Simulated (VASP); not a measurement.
# BeSi: energy above the fitted minimum against volume, fitted and tested on a withheld row

System: BeSi, 1 Be and 1 Si in the cell, space group Pm-3m. From the study “BeSi with PBEsol: from relaxation to properties”.

Method: Birch-Murnaghan fit, PBEsol; plane waves and PAW; invented cell (VASP 6.6.1). The k-sampling is coarse for a metal, so the Fermi level, pressures and the shape of the cell carry errors. Modes at Γ alone can't show that the crystal is stable at other wave vectors. All values are for a static lattice at zero temperature.

The table, with one value held back:

| volume (Å³/atom) | energy above the fitted minimum (eV/atom) |
| --- | --- |
| 10.584 | 0.01352 |
| 10.809 | 0.00590 |
| 11.034 | 0.00148 |
| 11.259 | 0.00001 |
| 11.485 | 0.00126 |
| 11.71 | ? |
| 11.935 | 0.01117 |

Q: Choose a law, fit it, and give the withheld energy above the fitted minimum (volume = 11.71 Å³/atom).

**Law.** Energy against volume follows the Birch–Murnaghan form, which is a polynomial in the Eulerian strain: third order, a cubic in t = (V/11.259)^(−2/3) − 1. In symbols, E = c0 + c1 t + c2 t² + c3 t³, with energy above the fitted minimum in eV/atom.

**Fit.** Least squares on 6 rows gives c0 = 2.9625e-6, c1 = 0.0057733, c2 = 7.67311 and c3 = -4.20078.

| volume (Å³/atom) | t | computed | fit | computed − fit |
| --- | --- | --- | --- | --- |
| 10.584 | 0.042077 | 0.01352 | 0.013518 | 0.000002 |
| 10.809 | 0.027566 | 0.00590 | 0.005905 | -0.000005 |
| 11.034 | 0.013549 | 0.00148 | 0.001479 | 0.000001 |
| 11.259 | 0 | 0.00001 | 0.000003 | 0.000007 |
| 11.485 | -0.013162 | 0.00126 | 0.001266 | -0.000006 |
| 11.935 | -0.038126 | 0.01117 | 0.011169 | 0.000001 |

The slope vanishes at t = -3.76e-4, so the minimum lies at V = 11.259 × (1 + t)^(−3/2) = 11.27 Å³/atom. There B = V d²E/dV² = (4/9)(1 + t)² (d²E/dt²) / V = 97 GPa.

**Prediction.** At volume = 11.71 Å³/atom, t = -0.025844, so the law predicts 0.005051 eV/atom. The computed value is 0.00502 eV/atom, 0.000031 below the prediction. The row lies between fitted rows, so this is an interpolation. The miss is 7.3 times the rms residual of the fit, 0.000004.

Wall times in the study that this comes from, which may hold more runs than are used here (VASP, PBEsol, BeSi, 2 atoms, cutoff 400 eV), all on 1 MPI rank of AMD EPYC 7R43 (Zen 3), shared host:

| run | k-mesh | runs | wall time |
| --- | --- | --- | --- |
| cell relaxation | 9×9×9 | 2 | 4 to 9.2 s each |
| SCF | 9×9×9 | 7 | 3.4 to 6 s each |
| SCF and bands | 9×9×9 | 1 | 9 s |
| SCF and DOS | 14×14×14 | 1 | 10 s |
| DFPT phonons | 9×9×9 | 1 | 20 s |

[Hosts, paths, dates, database ids (printed as entryN), source tags and the programs' standing remarks are cut or masked in the printed files.]

[In band tables of VASP the shares of atoms and orbitals are scaled to a sum of 1 inside the atoms' spheres.]
